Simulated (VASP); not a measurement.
# YMgC4N4 (P-43m) in VASP: a series of runs, part 2 of 2

VASP 6.6.1.

**4. Single point, PBE**

This run uses another cell than the first one, of 27.34 Å³/atom.

INCAR

```
SYSTEM = YMgC4N4
ALGO = Normal
EDIFF = 1E-6
ENCUT = 600
GGA = PE
GGA_COMPAT = .FALSE.
ISIF = 2
ISMEAR = 0
LASPH = .TRUE.
LCHARG = .FALSE.
LREAL = .FALSE.
LWAVE = .FALSE.
NBANDS = 40
NELM = 120
PREC = Accurate
SIGMA = 0.1
```

KPOINTS

```
k-points
0
G
  6 6 6
  0 0 0
```

POSCAR

```
YMgC4N4
1.0
    6.4902540550      0.0000000000      0.0000000000
    0.0000000000      6.4902540550      0.0000000000
    0.0000000000      0.0000000000      6.4902540550
Y Mg C N
1 1 4 4
Direct
    0.5000000000      0.5000000000      0.5000000000
    0.0000000000      0.0000000000      0.0000000000
    0.1933891552      0.1933891552      0.1933891552
    0.1933891552      0.8066108448      0.8066108448
    0.8066108448      0.1933891552      0.8066108448
    0.8066108448      0.8066108448      0.1933891552
    0.2981771849      0.2981771849      0.2981771849
    0.2981771849      0.7018228151      0.7018228151
    0.7018228151      0.2981771849      0.7018228151
    0.7018228151      0.7018228151      0.2981771849
```

Command:

```console
$ cat potpaw_PBE.64/Y_sv/POTCAR potpaw_PBE.64/Mg_sv/POTCAR potpaw_PBE.64/C/POTCAR potpaw_PBE.64/N/POTCAR > POTCAR
$ mpirun -np 1 vasp_std > vasp.out
```

It took 5.5 min on 1 thread of AMD EPYC 7R43 (Zen 3), shared host; peak memory 0.55 GiB.

The run converged. Its results:

- Free energy: -78.5293 eV
- Pressure: 0.2 GPa
- Largest force: 0.347 eV/Å
- Band gap on the k mesh: zero (an odd number of electrons rules out a gap without spin polarisation)

Forces in eV/Å, atoms in the order of the input:
```
Y    0.000  0.000  0.000
Mg   0.000  0.000  0.000
C   -0.184 -0.184 -0.184
C   -0.184  0.184  0.184
C    0.184 -0.184  0.184
C    0.184  0.184 -0.184
N    0.200  0.200  0.200
N    0.200 -0.200 -0.200
N   -0.200  0.200 -0.200
N   -0.200 -0.200  0.200
```

Levels at points of the mesh, in eV from the Fermi level:
```csv
k point,band 26,band 27,band 28,band 29,band 30,band 31
"(0.00, 0.00, 0.00)",-5.63,-5.63,-5.63,0.04,0.04,0.16
"(0.50, 0.00, 0.00)",-5.79,-5.70,-5.70,-0.09,0.46,0.58
"(0.50, 0.50, 0.00)",-5.83,-5.70,-5.70,-0.04,0.41,0.64
"(0.50, 0.50, 0.50)",-5.69,-5.69,-5.69,0.04,0.04,0.68
```

Caveat: the cutoff is under 1.25 times the usual one of these potentials, so pressure, stress and relaxed cells hold a basis-set (Pulay) error.

**5. Single point, PBE**

This run uses another cell than the first one, of 27.29 Å³/atom.

INCAR

```
SYSTEM = YMgC4N4
PREC = Accurate
ENCUT = 600
EDIFF = 1E-6
ISMEAR = 0
SIGMA = 0.1
LREAL = .FALSE.
LASPH = .TRUE.
NELM = 120
ALGO = Normal
ISIF = 2
LWAVE = .FALSE.
LCHARG = .FALSE.
GGA = PE
NBANDS = 40
GGA_COMPAT = .FALSE.
```

KPOINTS

```
regular mesh
0
G
  4 4 4
  0 0 0
```

POSCAR

```
YMgC4N4
1.0
    6.4866593896      0.0000000000      0.0000000000
    0.0000000000      6.4866593896      0.0000000000
    0.0000000000      0.0000000000      6.4866593896
Y Mg C N
1 1 4 4
Direct
    0.5000000000      0.5000000000      0.5000000000
    0.0000000000      0.0000000000      0.0000000000
    0.1933663601      0.1933663601      0.1933663601
    0.1933663601      0.8066336399      0.8066336399
    0.8066336399      0.1933663601      0.8066336399
    0.8066336399      0.8066336399      0.1933663601
    0.2982036947      0.2982036947      0.2982036947
    0.2982036947      0.7017963053      0.7017963053
    0.7017963053      0.2982036947      0.7017963053
    0.7017963053      0.7017963053      0.2982036947
```

Potentials or basis: VASP PAW PBE potentials, release 64 (Y_sv, Mg_sv, C, N).

Command:

```console
$ cat potpaw_PBE.64/Y_sv/POTCAR potpaw_PBE.64/Mg_sv/POTCAR potpaw_PBE.64/C/POTCAR potpaw_PBE.64/N/POTCAR > POTCAR
$ mpirun -np 1 vasp_std > vasp.out
```

OUTCAR:

```text
SYSTEM = YMgC4N4
   PREC = Accurate
   ENCUT = 600
   EDIFF = 1E-6
   ISMEAR = 0
   LREAL = .FALSE.
   LASPH = .TRUE.
   NELM = 120
   ISIF = 2
   GGA = PE

 ion  position               nearest neighbor table
   1  0.500  0.500  0.500-   7 2.27   8 2.27   9 2.27  10 2.27
   2  0.000  0.000  0.000-   3 2.17   4 2.17   5 2.17   6 2.17
   3  0.193  0.193  0.193-   7 1.18   2 2.17
   4  0.193  0.807  0.807-   8 1.18   2 2.17
   5  0.807  0.193  0.807-   9 1.18   2 2.17
   6  0.807  0.807  0.193-  10 1.18   2 2.17
   7  0.298  0.298  0.298-   3 1.18   1 2.27
   8  0.298  0.702  0.702-   4 1.18   1 2.27
   9  0.702  0.298  0.702-   5 1.18   1 2.27
  10  0.702  0.702  0.298-   6 1.18   1 2.27

  LATTYP: Found a simple cubic cell.
 ALAT       =     6.4866593896

  Lattice vectors:

 A1 = (   6.4866593896,   0.0000000000,   0.0000000000)
 A2 = (   0.0000000000,   6.4866593896,   0.0000000000)
 A3 = (   0.0000000000,   0.0000000000,   6.4866593896)

Analysis of symmetry for initial positions (statically):
[... 184 lines left out ...]
      1     -75.8439      2.00000
      2     -43.4659      2.00000
      3     -42.6085      2.00000
      4     -42.6085      2.00000
      5     -42.6085      2.00000
      6     -23.6067      2.00000
[... 419 lines left out ...]
     39       3.3514      0.00000
     40       4.3458      0.00000

------------------------ aborting loop because EDIFF is reached ----------------------------------------

  FORCE on cell =-STRESS in cart. coord.  units (eV):
  Direction    XX          YY          ZZ          XY          YZ          ZX
  --------------------------------------------------------------------------------------
  -------------------------------------------------------------------------------------
  Total        0.4213514      0.4213514      0.4213514     -0.0000000      0.0000000     -0.0000000
  in kB        2.4733852      2.4733852      2.4733852     -0.0000000      0.0000000     -0.0000000
  external PRESSURE =       2.4733852 kB  Pullay stress =       0.0000000 kB

 VOLUME and BASIS-vectors are now :
 -----------------------------------------------------------------------------
  energy-cutoff  :      600.00
  volume of cell :      272.94
      direct lattice vectors                 reciprocal lattice vectors
     6.486659390  0.000000000  0.000000000     0.154162557  0.000000000  0.000000000
     0.000000000  6.486659390  0.000000000     0.000000000  0.154162557  0.000000000
     0.000000000  0.000000000  6.486659390     0.000000000  0.000000000  0.154162557

 POSITION                                       TOTAL-FORCE (eV/Angst)
 -----------------------------------------------------------------------------------
      3.24333      3.24333      3.24333        -0.000000      0.000000     -0.000000
      0.00000      0.00000      0.00000        -0.000000      0.000000     -0.000000
      1.25430      1.25430      1.25430        -0.185432     -0.185432     -0.185432
      1.25430      5.23236      5.23236        -0.185432      0.185432      0.185432
      5.23236      1.25430      5.23236         0.185432     -0.185432      0.185432
      5.23236      5.23236      1.25430         0.185432      0.185432     -0.185432
      1.93435      1.93435      1.93435         0.198481      0.198481      0.198481
      1.93435      4.55231      4.55231         0.198481     -0.198481     -0.198481
      4.55231      1.93435      4.55231        -0.198481      0.198481     -0.198481
      4.55231      4.55231      1.93435        -0.198481     -0.198481      0.198481
 -----------------------------------------------------------------------------------
    total drift:                                0.000000      0.000000     -0.000000

  FREE ENERGIE OF THE ION-ELECTRON SYSTEM (eV)
  ---------------------------------------------------
  free  energy   TOTEN  =       -78.5275547223 eV

  energy  without entropy=      -78.4652174135  energy(sigma->0) =      -78.49638607
```

OSZICAR:

```text
N       E                     dE             d eps       ncg     rms          rms(c)
DAV:   1     0.420130629106E+03    0.42013E+03   -0.28649E+04   944   0.139E+03
DAV:   2    -0.431499656424E+02   -0.46328E+03   -0.44921E+03  1112   0.328E+02
DAV:   3    -0.876419303136E+02   -0.44492E+02   -0.44090E+02  1120   0.947E+01
DAV:   4    -0.894569692610E+02   -0.18150E+01   -0.18030E+01  1208   0.181E+01
DAV:   5    -0.895025927910E+02   -0.45624E-01   -0.45605E-01  1152   0.251E+00    0.306E+01
DAV:   6    -0.792838649838E+02    0.10219E+02   -0.26654E+01  1008   0.255E+01    0.240E+01
DAV:   7    -0.785516269629E+02    0.73224E+00   -0.55056E+00  1256   0.944E+00    0.148E+01
DAV:   8    -0.785098759921E+02    0.41751E-01   -0.71255E-01  1064   0.402E+00    0.270E+00
DAV:   9    -0.785226918366E+02   -0.12816E-01   -0.50024E-02  1112   0.104E+00    0.487E-01
DAV:  10    -0.785256418492E+02   -0.29500E-02   -0.59458E-03  1040   0.466E-01    0.208E-01
DAV:  11    -0.785271838880E+02   -0.15420E-02   -0.19511E-03  1096   0.232E-01    0.989E-02
DAV:  12    -0.785274469109E+02   -0.26302E-03   -0.35191E-04  1088   0.990E-02    0.412E-02
DAV:  13    -0.785275452178E+02   -0.98307E-04   -0.13603E-04  1040   0.547E-02    0.459E-02
DAV:  14    -0.785275510456E+02   -0.58278E-05   -0.11552E-05  1120   0.151E-02    0.115E-02
DAV:  15    -0.785275544277E+02   -0.33821E-05   -0.79615E-06  1040   0.155E-02    0.798E-03
DAV:  16    -0.785275547223E+02   -0.29462E-06   -0.41629E-07   776   0.317E-03
   1 F= -.78527555E+02 E0= -.78496386E+02  d E =-.623373E-01
```

stdout:

```text
POSCAR found type information on POSCAR Y MgC N
 POSCAR found :  4 types and      10 ions
 scaLAPACK will be used
 LDA part: xc-table for (Slater+PW92), standard interpolation
 POSCAR, INCAR and KPOINTS ok, starting setup
 FFT: planning ... GRIDC
 FFT: planning ... GRID_SOFT
 FFT: planning ... GRID
 WAVECAR not read
 entering main loop
```

Run time: 2.9 min. Hardware: 1 thread of Intel Xeon Platinum 8259CL at 2.50GHz (Skylake/Cascade Lake), shared host; peak memory 0.49 GiB.

Results:

- Free energy: -78.5276 eV
- Pressure: 0.2 GPa
- Largest force: 0.344 eV/Å
- Band gap on the k mesh: zero (an odd number of electrons rules out a gap without spin polarisation)

Forces in eV/Å, atoms in the order of the input:
```
Y    0.000  0.000  0.000
Mg   0.000  0.000  0.000
C   -0.185 -0.185 -0.185
C   -0.185  0.185  0.185
C    0.185 -0.185  0.185
C    0.185  0.185 -0.185
N    0.198  0.198  0.198
N    0.198 -0.198 -0.198
N   -0.198  0.198 -0.198
N   -0.198 -0.198  0.198
```

Levels at points of the mesh, in eV from the Fermi level:
```tsv
k point	band 24	band 25	band 26	band 27	band 28	band 29	band 30	band 31	band 32	band 33
(0.00, 0.00, 0.00)	-6.02	-6.02	-5.63	-5.63	-5.63	0.03	0.03	0.15	0.15	0.15
(0.50, 0.00, 0.00)	-6.07	-6.07	-5.79	-5.70	-5.70	-0.09	0.45	0.58	0.58	0.64
(0.50, 0.50, 0.00)	-6.10	-6.01	-5.84	-5.71	-5.71	-0.05	0.41	0.64	1.08	1.08
(0.50, 0.50, 0.50)	-5.95	-5.95	-5.69	-5.69	-5.69	0.04	0.04	0.67	0.67	0.67
```

Caveat: the cutoff is under 1.25 times the usual one of these potentials, so pressure, stress and relaxed cells hold a basis-set (Pulay) error.

**6. Summary**

| cell | k mesh | cutoff (eV) | mended | gap on the mesh (eV) | pressure (GPa) | largest force (eV/Å) |
| --- | --- | --- | --- | --- | --- | --- |
| a = 6.189 Å, 10 atoms, atomic positions A | 4 × 4 × 4 | 750 | yes | none | 6.6 | 0.79 |
| a = 6.487 Å, 10 atoms, atomic positions B | 4 × 4 × 4 | 750 | yes | none | 0.2 | 0.35 |
| a = 6.490 Å, 10 atoms, atomic positions B | 6 × 6 × 6 | 600 | - | none | 0.2 | 0.35 |
| a = 6.487 Å, 10 atoms, atomic positions B | 4 × 4 × 4 | 600 | - | none | 0.2 | 0.34 |

Alike in all rows: task single point; level PBE; potentials or basis VASP PAW PBE potentials, release 64 (Y_sv, Mg_sv, C, N); no spin polarisation; smearing gaussian 0.1 eV.

Caveats: the cutoff is under 1.25 times the usual one of these potentials, so pressure, stress and relaxed cells hold a basis-set (Pulay) error (at least some runs); the cell stands under pressure (at least some runs).

Absolute energies hang on the potentials; compare differences alone.

Refining the calculation:

There is a fault in the input of some of the VASP runs behind these results. With these potentials the plane-wave cutoff is too low for an accurate stress. An incomplete basis shows most in the stress, where it acts as a false pressure (Pulay stress), and so also in a relaxed cell. The usual choice for stresses is about 1.3 times the largest ENMAX.

Each run in the table below was done again with the change shown and all else as before. No other runs are compared here.

| run | change | quantity | first run | second run |
| --- | --- | --- | --- | --- |
| YMgC4N4, PBE, 4×4×4 mesh, Y_sv Mg_sv | ENCUT 600 → 650 | pressure (GPa) | 0.25 | 0.21 |
| YMgC4N4, PBE, 6×6×6 mesh, Y_sv Mg_sv | ENCUT 600 → 650 | pressure (GPa) | 0.18 | 0.14 |

The changes in the table are small in absolute terms, which could only be known by checking.

All runs used VASP 6.6.1, the later ones in a build with local bug fixes that don't change this comparison. The second runs took 165 s to 7.3 min each on one core of an Intel Xeon, on a shared host.
